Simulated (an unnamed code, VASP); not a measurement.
# ZrSeS: VASP beside the unnamed code

Wanted: the spread between two codes on one cell, functional and k mesh. The structure shown is the start of the unnamed-code relaxation below; VASP solves that cell, so the two are compared at the walk's first step.

Calculated with the unnamed code; plane waves, with VASP 6.6.1 beside it; single point at PBEsol.

**1. The structure**

The cell holds 3 atoms: 1 Zr, 1 S and 1 Se. Its edges and angles: a = 3.750 Å, b = 3.750 Å, c = 30.000 Å, α = 90.0°, β = 90.0°, γ = 120.0°. Vacuum lies along c. The height across the vacuum is the one that the program set for its solve, not the one typed.

**2. The unnamed code: relaxation, PBEsol**

The unnamed code runs on its PAW soft_1 files.

The two programs are compared at the cell with which this relaxation starts, whose forces are those of its first step.

Contents of input.yaml:

```yaml
crystal:
  lattice:
    - [3.75, 0.0, 0.0]
    - [-1.875, 3.2476, 0.0]
    - [0.0, 0.0, 20.0]
  atoms:
    - { symbol: Zr, position: [0.0, 0.0, 0.5] }
    - { symbol: S, position: [0.333333, 0.666667, 0.575] }
    - { symbol: Se, position: [0.666667, 0.333333, 0.42] }
  periodic: [true, true, false]
kpoints:
  mp_grid: { grid: [6, 6, 1] }
hamiltonian:
  xc: pbesol
  pseudopotentials: { kind: paw, paw: { folder: soft_1 }, xc_functional: pbe }
scf:
  occupations: { method: gaussian, width: 0.1 }
output:
  forces: true
  stress: true
  eigenvalues: true
relax:
  adjacent_minimum: "off"
  f_tol: 0.05
  max_steps: 80
  cell: { stress_2d_tol: 0.02 }
```

Command:

```sh
$ dft run input.yaml --threads 4 --pin off --max-ram 16384MiB --backend cpu --events-out ev --progress --plain --runs-dir out
```

Numbers of over 12 decimals in the logs are rounded to 6 here.

The program printed:

```text
Warning: crystal.periodic: the lattice vector that does not repeat stood 0.000° off the slab's normal, 20.000 Å along it as the deck builds it. The run solves the slab on a vector along the normal, 30.000 Å long, with every atom where it was (on the deck's vector they left 16.90 Å outside them, and the widest stretch free of ions among them is 1.60 Å). A fractional position that the run reports is one of the run's ce [...]
Warning: the atoms were moved onto the symmetric positions of the space group found under crystal.symmetry.tolerance 1.0e-5 (fractional; no operation is sought that the atoms, as they stand in a round, miss by more than twice it, and no atom is moved by as much as it), and the run uses the moved positions. Before a round's move an operation carried an atom to 3.75e-6 Å from where it should land, the largest such dist [...]
The last accepted step is kept in <dir> (removed where the run ends without a failure and the disk answers)
[...]
SCF iter   9: F=—  HF=-10442.082705 eV  |F-HF|=—  |Δ(HF+E_count)|=   7.67e-5  Δρ=1.94e-6  dr2=5.41e-8  ethr=3.88e-9  ⟨swp⟩=2.6  Hψ=226  notcnv=0
SCF iter  10: F=—  HF=-10442.082705 eV  |F-HF|=—  |Δ(HF+E_count)|=  4.11e-10  Δρ=7.61e-7  dr2=1.61e-9  ethr=1.59e-10  ⟨swp⟩=3.7  Hψ=318  notcnv=0
SCF iter  11: F=—  HF=-10442.082705 eV  |F-HF|=—  |Δ(HF+E_count)|=   1.86e-9  Δρ=2.16e-7  dr2=1.39e-10  ethr=4.72e-12  ⟨swp⟩=3.3  Hψ=308  notcnv=0
SCF iter  12: F=—  HF=-10442.082705 eV  |F-HF|=—  |Δ(HF+E_count)|=  6.51e-10  Δρ=1.08e-7  dr2=2.00e-10  ethr=1.00e-12  ⟨swp⟩=2.6  Hψ=227  notcnv=0
SCF iter  13: F=—  HF=-10442.082705 eV  |F-HF|=—  |Δ(HF+E_count)|=  1.82e-11  Δρ=3.62e-8  dr2=1.75e-11  ethr=1.00e-12  ⟨swp⟩=2.4  Hψ=199  notcnv=0
SCF iter  14: F=-10442.082705 eV  HF=-10442.082705 eV  |F-HF|=9.09e-12  |Δ(HF+E_count)|=  7.28e-11  Δρ=1.11e-8  dr2=1.43e-12  ethr=1.00e-12  ⟨swp⟩=11.9  Hψ=966  notcnv=0
the search or the solves at the SCF's close seem to have found levels that the self-consistency loop had missed (the run counts 1). By its estimate they hold under 1e-12 electrons; where the run keeps them, the occupations were computed again with them
SCF 3 converged in 14 iterations: F = -10442.082705 eV  dr2 = 1.43e-12
relax step   3: F+E_penalty+E_count = -10442.08270517 eV  Δ(F+E_penalty+E_count) = -9.848e-2 eV  max|allowed force component| = 1.103e-1 eV/Å  Δτ_max = 0.0655 Å  P = -0.441 N/m  Ω = 356.365 Å³  energy of the carried Pulay correction = +1.200e-4 eV  fix = [c, alpha, beta]  reactions: c -0.000 N/m  (14 SCF iters, accepted)
[...]
relax step   4: F+E_penalty+E_count = -10442.08393492 eV  Δ(F+E_penalty+E_count) = -1.230e-3 eV  max|allowed force component| = 2.769e-2 eV/Å  Δτ_max = 0.0075 Å  P = +0.005 N/m  Ω = 354.741 Å³  energy of the carried Pulay correction = +1.420e-4 eV  fix = [c, alpha, beta]  reactions: c +0.000 N/m  (6 SCF iters, dr2 threshold 3.00e-7 eV, accepted)
[...]
relax step   5: F+E_penalty+E_count = -10442.08377247 eV  Δ(F+E_penalty+E_count) = +1.625e-4 eV  max|allowed force component| = 2.750e-2 eV/Å  Δτ_max = 0.0000 Å  P = +0.005 N/m  Ω = 354.741 Å³  fix = [c, alpha, beta]  reactions: c +0.000 N/m  stress off target by 5.00e-3 N/m on what of the cell is left free  SCF on the basis re-selected at this cell (its energy is not comparable with the rows above)  (9 SCF iters)
basis re-selected at this cell: Δ(F+E_penalty+E_count) = +1.625e-4 eV, ΔP = +0.000 N/m vs the last step (what re-selecting the basis moved, of the pressure what is left beyond the Pulay correction that the steps carried, after the strain that the cell walked since its last selection, with what the two solves' SCF thresholds leave and, on support functions, any second-order correction that the steps lacked; it is no measure of the basis error at this ecutwfc). The dense FFT grid was sized anew with the basis: this SCF ran on 25×25×216 points, the steps before it on 27×27×216, so part of this shift can come from that change (see relax.cell in the input reference). [rest of the remark cut]
SCF converged after 9 iterations
Free energy (F): -10442.083772 eV
Harris-Foulkes:  -10442.083772 eV  (|F-HF|=6.55e-11)
Internal energy: -10442.083772 eV  (E = F + TS)
E sigma→0 (E₀):  -10442.083772 eV
Entropy (-TS):   -0.000001 eV (-0.000 meV/atom)
Fermi energy:    -5.505456 eV
--- Per-component energies (eV) ---
  E_band       = -1003.895524
  E_kinetic    = 532.450448
  E_local      = -57186.518775  (includes V_loc(G=0)·N_el)
  E_nonlocal   = -243.755894
  E_hartree    = 28271.732877
  E_xc         = -326.728746
  E_vxc        = -355.802176  (∫ρ·V_xc dr)
  E_paw        = -5587.920861  (= ΣΔE_a)
  E_vpaw       = -293.734395  (= ΣTr[D̂ρ^β])
  E_aug_tail   = -0.000396  (compensation charges beyond the density's cutoff)
  E_ewald      = 24097.421452
  E_core_change = 1.236122  (= ΣΔE_core)
  E_smearing   = -0.000001  (= −TS)
  E_closure    = -0.000000  (closes the sum)
  Σ components = -10442.083772   (vs F -10442.083772, Δ=0.00e0)
--- Forces (eV/Å), atoms counted from 1 ---
  atom   1  Zr     0.00000000    -0.00000000     0.00614142
  atom   2  S      0.00000000    -0.00000000     0.02135933
  atom   3  Se    -0.00000000     0.00000000    -0.02750106
  max |Σ_I F_I| component: 3.09e-7 eV/Å
--- 2D stress c σ (N/m, compression-positive) ---
        0.004996       0.000000      -0.000000
        0.000000       0.004996      -0.000000
       -0.000000      -0.000000       0.000000
  P = ½ c Tr σ = 0.0050 N/m
--- Band table (eV; the first three rows and the last of 7) ---
  k-point 0: bands = ["-54.9391", "-52.4474", "-52.4474", "-52.4394", "-52.4394", "-52.4346", "-33.0471", "-32.9021", "-32.9021", "-18.7682", "-17.6949", "-10.0095", "-8.7494", "-8.7494", "-7.0230", "-5.8058", "-5.8058", "-4.6149", "-4.6149", "-3.7943", "-0.9711"]
  k-point 1: bands = ["-54.9350", "-52.4472", "-52.4471", "-52.4394", "-52.4394", "-52.4345", "-33.0328", "-32.9659", "-32.9157", "-18.5028", "-17.7072", "-9.6801", "-9.2226", "-8.6211", "-7.4362", "-6.5622", "-6.4670", "-4.6217", "-3.8197", "-3.3630", "-1.8499"]
  k-point 2: bands = ["-54.9268", "-52.4468", "-52.4465", "-52.4393", "-52.4393", "-52.4343", "-33.0919", "-33.0026", "-32.9429", "-17.9985", "-17.6478", "-9.9023", "-9.1656", "-8.5936", "-8.5288", "-6.9597", "-6.8670", "-5.0317", "-3.1486", "-2.8908", "-1.1218"]
  k-point 6: bands = ["-54.9206", "-52.4469", "-52.4457", "-52.4395", "-52.4390", "-52.4341", "-33.0792", "-33.0689", "-32.9816", "-17.6655", "-17.5074", "-9.6243", "-9.3595", "-9.2890", "-8.0804", "-7.8703", "-7.8005", "-3.8624", "-3.3064", "-3.0425", "-1.1231"]
--- Relaxed structure (4 steps of the walk, 3 accepted, 1 SCFs on fresh bases) ---
  F+E_penalty+E_count = -10442.08377247 eV   max|allowed force component| = 2.750e-2 eV/Å   (the final SCF, on the basis selected at the relaxed cell)
  cell:  # Å, volume = 354.7409 Å³
    - [3.695130, 0.0, 0]
    - [-1.847565, 3.200076, 0]
    - [0, 0, 30.0]
  atoms:
    - { symbol: Zr, position: [0, 0, 0.334899] }
    - { symbol: S, position: [0.333333, 0.666667, 0.380993] }
    - { symbol: Se, position: [0.666667, 0.333333, 0.280775] }
```

It took 12 s on 4 threads of Arm Neoverse V1, shared host; peak memory 0.63 GiB.

Reading the cycles: dr2 is the Hartree energy of the density residual (eV), the measure of convergence; HF is the Harris–Foulkes estimate of the energy, which meets the free energy F at convergence.

**3. VASP: single point, PBEsol, start cell, pair 1**

The same cell, functional, mesh and smearing now go to VASP, with its own data sets.

Lines of VASP's logs that name or quote its potential files are left out.

Contents of INCAR:

```
SYSTEM = ZrSeS
PREC = Accurate
ENCUT = 400
EDIFF = 1E-06
NELM = 120
ISMEAR = 0
SIGMA = 0.1
LREAL = .FALSE.
ALGO = Normal
GGA = PS
NBANDS = 18
LASPH = .TRUE.
LORBIT = 11
LWAVE = .FALSE.
LCHARG = .FALSE.
ISIF = 2
LDIPOL = .TRUE.
IDIPOL = 3
DIPOL = 0.5 0.5 0.332
LVHAR = .TRUE.
GGA_COMPAT = .FALSE.
EFERMI = MIDGAP
NELMDL = -8
KPAR = 2
```

Contents of POSCAR:

```
ZrSeS
1.0
    3.7500030000      0.0000000000      0.0000000000
   -1.8750010000      3.2475980000      0.0000000000
    0.0000000000      0.0000000000     30.0000000000
Zr S Se
1 1 1
Direct
    0.0000000000      0.0000000000      0.3333333333
    0.3333331931      0.6666665640      0.3833333333
    0.6666665402      0.3333334360      0.2800000000
```

Contents of KPOINTS:

```
Automatic mesh
0
Gamma
6 6 1
0 0 0
```

The projector-augmented-wave data sets are Zr_sv, S and Se (PBE family, release 64).

Command:

```sh
$ mpirun -np 2 vasp_std
```

The program printed:

```text
[banner, memory and clock lines left out]
running    2 mpi-ranks, on    1 nodes
 distrk:  each k-point on    1 cores,    2 groups
 distr:  one band on    1 cores,    1 groups

 POSCAR found type information on POSCAR ZrS Se
 POSCAR found :  3 types and       3 ions
|                                                                             |
|               ----> ADVICE to this user running VASP <----                  |
|                                                                             |
|     You enforced a specific xc type in the INCAR file but a different       |
|     [... a line on the potential file left out ...]
|     I HOPE YOU KNOW WHAT YOU ARE DOING!                                     |
|                                                                             |

 LDA part: xc-table for (Slater+PW92), standard interpolation
 POSCAR, INCAR and KPOINTS ok, starting setup
 FFT: planning ... GRIDC
 FFT: planning ... GRID_SOFT
 FFT: planning ... GRID
 WAVECAR not read
 entering main loop
       N       E                     dE             d eps       ncg     rms          rms(c)
DAV:   1     0.132858755451E+03    0.13286E+03   -0.91653E+03   332   0.788E+02
DAV:   2    -0.541749077951E+01   -0.13828E+03   -0.13523E+03   322   0.193E+02
DAV:   3    -0.231981400197E+02   -0.17781E+02   -0.17743E+02   478   0.599E+01
DAV:   4    -0.234902644022E+02   -0.29212E+00   -0.29155E+00   338   0.862E+00
DAV:   5    -0.235062005891E+02   -0.15936E-01   -0.15927E-01   432   0.146E+00
DAV:   6    -0.235063234498E+02   -0.12286E-03   -0.12283E-03   360   0.172E-01
DAV:   7    -0.235063272610E+02   -0.38112E-05   -0.38109E-05   400   0.234E-02
DAV:   8    -0.235063273278E+02   -0.66739E-07   -0.66643E-07   352   0.371E-03    0.137E+01
DAV:   9    -0.216155416026E+02    0.18908E+01   -0.63242E+00   280   0.138E+01    0.609E+00
DAV:  10    -0.215317898344E+02    0.83752E-01   -0.61260E-01   346   0.422E+00    0.233E+00
DAV:  11    -0.215268459690E+02    0.49439E-02   -0.77181E-02   320   0.161E+00    0.610E-01
DAV:  12    -0.215255837041E+02    0.12623E-02   -0.61809E-03   356   0.568E-01    0.331E-01
DAV:  13    -0.215246743080E+02    0.90940E-03   -0.19100E-03   360   0.311E-01    0.134E-01
DAV:  14    -0.215246722747E+02    0.20333E-05   -0.16936E-04   336   0.860E-02    0.378E-02
[...]
DAV:  19    -0.215249722278E+02   -0.68175E-04   -0.10536E-06   288   0.522E-03    0.497E-03
DAV:  20    -0.215250376373E+02   -0.65410E-04   -0.42862E-06   312   0.783E-03    0.211E-03
DAV:  21    -0.215250603316E+02   -0.22694E-04   -0.10843E-06   276   0.318E-03    0.134E-03
DAV:  22    -0.215250738003E+02   -0.13469E-04   -0.41180E-07   254   0.187E-03    0.602E-04
DAV:  23    -0.215250849872E+02   -0.11187E-04   -0.31289E-07   246   0.144E-03    0.417E-04
DAV:  24    -0.215250910267E+02   -0.60395E-05   -0.21156E-07   252   0.110E-03    0.311E-04
DAV:  25    -0.215250940138E+02   -0.29871E-05   -0.71409E-08   238   0.724E-04    0.225E-04
DAV:  26    -0.215250945554E+02   -0.54157E-06   -0.47858E-09   196   0.248E-04
   1 F= -.21525095E+02 E0= -.21525094E+02  d E =-.142656E-06
```

From OUTCAR (step 3):

```text
ion  position               nearest neighbor table
   1  0.000  0.000  0.333-   2 2.63   2 2.63   2 2.63   3 2.69   3 2.69   3 2.69
   2  0.333  0.667  0.383-   1 2.63   1 2.63   1 2.63
   3  0.667  0.333  0.280-   1 2.69   1 2.69   1 2.69

  LATTYP: Found a hexagonal cell.
 ALAT       =     3.7500030000
 C/A-ratio  =     7.9999936000

 Subroutine GETGRP returns: Found  6 space group operations
 (whereof  6 operations were pure point group operations)

The static configuration has the point symmetry C_3v.

 Found      7 irreducible k-points:

   k-points           NKPTS =      7   k-points in BZ     NKDIM =      7   number of bands    NBANDS=     18

   dimension x,y,z NGX =    24 NGY =   24 NGZ =  196
   dimension x,y,z NGXF=    48 NGYF=   48 NGZF=  392

   ENCUT  =  400.0 eV  29.40 Ry    5.42 a.u.   6.12  6.12 48.92*2*pi/ulx,y,z

   NELECT =      24.0000    total number of electrons

 k-points in reciprocal lattice and weights: Automatic mesh
   0.00000000  0.00000000  0.00000000       0.028
   0.16666667  0.00000000  0.00000000       0.167
   0.33333333  0.00000000  0.00000000       0.167
   0.50000000  0.00000000  0.00000000       0.083
   0.16666667  0.16666667  0.00000000       0.167
   0.33333333  0.16666667  0.00000000       0.333
   0.33333333  0.33333333  0.00000000       0.056

 dipolmoment           0.000000      0.000000      0.023486 electrons x Angstroem

 average (electrostatic) potential at core
       1 -87.9645       2 -94.5369       3 -61.0936

 E-fermi :  -3.6223

 k-point     1 :       0.0000    0.0000    0.0000
  band No.  band energies     occupation
    ...
      8      -6.4314      2.00000
      9      -6.4314      2.00000
     10      -4.9829      2.00000
     11      -3.9494      2.00000
     12      -3.9494      2.00000
     13      -2.6477      0.00000
     14      -2.6477      0.00000
     15      -2.0139      0.00000
     16       0.6810      0.00000
     17       0.6810      0.00000
    ...

 k-point     2 :       0.1667    0.0000    0.0000
  band No.  band energies     occupation
    ...
      8      -6.9231      2.00000
      9      -6.3133      2.00000
     10      -5.4548      2.00000
     11      -4.5841      2.00000
     12      -4.5525      2.00000
     13      -2.6936      0.00000
     14      -1.9406      0.00000
     15      -1.5670      0.00000
     16      -0.0956      0.00000
     17       0.5803      0.00000
    ...

 k-point     3 :       0.3333    0.0000    0.0000
  band No.  band energies     occupation
    ...
      8      -7.0662      2.00000
      9      -6.4885      2.00000
     10      -6.2530      2.00000
     11      -4.9885      2.00000
     12      -4.9418      2.00000
     13      -3.1115      0.00000
     14      -1.3072      0.00000
     15      -1.0444      0.00000
     16       0.5755      0.00000
     17       0.7770      0.00000
    ...

  Total       -2.0969795     -2.0969797     -2.0283973     -0.0000003     -0.0000000     -0.0000000
  in kB       -9.1958025     -9.1958033     -8.8950516     -0.0000014     -0.0000000     -0.0000000
  external PRESSURE =      -9.0955525 kB  Pullay stress =       0.0000000 kB

  energy-cutoff  :      400.00
  volume of cell :      365.36
      direct lattice vectors                 reciprocal lattice vectors
     3.750003000  0.000000000  0.000000000     0.266666453  0.153959901  0.000000000
    -1.875001000  3.247598000  0.000000000     0.000000000  0.307919884  0.000000000
     0.000000000  0.000000000 30.000000000     0.000000000  0.000000000  0.033333333

 POSITION                                       TOTAL-FORCE (eV/Angst)
 -----------------------------------------------------------------------------------
      0.00000      0.00000     10.00000         0.000000     -0.000000      0.981009
     -0.00000      2.16506     11.50000        -0.000000     -0.000000     -1.146806
      1.87500      1.08253      8.40000        -0.000000      0.000000      0.165797
 -----------------------------------------------------------------------------------
    total drift:                                0.000415      0.000055     -0.000542

  FREE ENERGIE OF THE ION-ELECTRON SYSTEM (eV)
  ---------------------------------------------------
  free  energy   TOTEN  =       -21.5250945554 eV

  energy  without entropy=      -21.5250944127  energy(sigma->0) =      -21.52509448

 vacuum level on the upper side and lower side of the slab         2.230         1.881

 total charge
# of ion       s       p       d       tot
------------------------------------------
    1        2.168   6.006   1.413   9.587
    2        1.339   2.353   0.000   3.692
    3        1.463   2.396   0.027   3.885
--------------------------------------------------
tot          4.970  10.755   1.440  17.165

[... 3 further parts left out ...]
```

The run ends at a pressure of -0.91 GPa, with forces up to 1.1 eV/Å.

**4. Side by side**

Known differences besides the potentials themselves: the unnamed code cuts the interaction across the vacuum, VASP repeats the sheet with a dipole correction; the data sets hold 34 valence electrons in the unnamed code (on its PAW soft_1 files) and 24 in VASP; the unnamed code makes its cores anew for this functional, VASP keeps those of its PBE data sets; the unnamed code takes its cutoff from its data sets, VASP runs at 400 eV. Total energies have different zeros and are not compared.

Forces (eV/Å; atoms numbered as in POSCAR):

| atom | unnamed code x, y, z | VASP x, y, z |
| --- | --- | --- |
| Zr1 | 0.000, 0.000, 0.972 | 0.000, 0.000, 0.981 |
| S2 | 0.000, 0.000, -1.163 | 0.000, 0.000, -1.147 |
| Se3 | 0.000, 0.000, 0.191 | 0.000, 0.000, 0.166 |

The forces differ by 11 meV/Å r.m.s., which is 2.1 % of the r.m.s. force of 0.506 eV/Å (both taken over all components). With vacuum in the cell, a pressure given here is an average over mostly empty space and none of the material.

**5. The unnamed code: relaxation, PBEsol**

The two programs are compared at the cell with which this relaxation starts, whose forces are those of its first step.

The structure compared here is the start of the unnamed-code relaxation; VASP solves that cell, so the two are compared at the walk's first step.

Contents of input.yaml:

```yaml
crystal:
  lattice:
    - [3.6863691392, 0.0, 0.0]
    - [-1.8431845696, 3.1924893223, 0.0]
    - [0.0, 0.0, 30.0]
  atoms:
    - { symbol: Zr, position: [0.0, 0.0, 0.3349255223] }
    - { symbol: S, position: [0.3333333333, 0.6666666667, 0.3812351348] }
    - { symbol: Se, position: [0.6666666667, 0.3333333333, 0.2805060096] }
  periodic: [true, true, false]
kpoints:
  mp_grid: { grid: [12, 12, 1] }
hamiltonian:
  xc: pbesol
  pseudopotentials: { kind: paw, paw: { folder: soft_1 }, xc_functional: pbe }
scf:
  occupations: { method: gaussian, width: 0.02 }
output:
  forces: true
  stress: true
  eigenvalues: true
  write_density: true
  write_potential: true
  elf: true
  volumetric_format: npy
relax:
  adjacent_minimum: "off"
  f_tol: 0.005
  max_steps: 80
  cell: { stress_2d_tol: 0.02 }
```

Command:

```sh
$ dft run input.yaml --threads 4 --pin off --max-ram 16384MiB --backend cpu --events-out ev --progress --plain --runs-dir out
```

The program printed:

```text
[...]
Crystal: 3 atoms, lattice volume = 353.061 Å³
Basis set: ecut = 420 eV, 6905 PW (Γ), exchange–correlation on 50×50×432 points (8 copies of the dense FFT grid, shifted against one another)
Bands: 21, of which v1, the nominal top of the filled ones, is band 17 counted from 1 (16 counted from 0)
Symmetry: 6 space group operations
[...]
k-points: 19 of 144 (time reversal used)
[...]
--- Relaxed structure (1 steps of the walk, 1 accepted, 1 SCFs on fresh bases) ---
[...]
cell:  # Å, volume = 353.0608 Å³
    - [3.686369, 0.0, 0.0]
    - [-1.843185, 3.192489, 0.0]
    - [0.0, 0.0, 30.0]
  atoms:
    - { symbol: Zr, position: [0.0, 0.0, 0.3349255223] }
    - { symbol: S, position: [0.333333, 0.666667, 0.3812351348] }
    - { symbol: Se, position: [0.666667, 0.333333, 0.2805060096] }
[key lines of the parts left out:]
SCF converged after 8 iterations
Free energy (F): -10442.102356 eV
Fermi energy:    -5.498601 eV
P = ½ c Tr σ = -0.0186 N/m
```

The job ended after 12 s (4 threads of Arm Neoverse V1, shared host; peak memory 0.67 GiB).

[end of part 1 of 2]

[Lines on the potential files, build, host, timing and source positions are cut from VASP's logs without a mark.]

[Logs are printed without paths, hosts, clocks, repeated set-up lines and the standing remarks that a program may print on its own settings, such as how far it seeks lower states.]

[Hosts, paths, dates, database ids (printed as entryN), source tags and the programs' standing remarks are cut or masked in the printed files.]
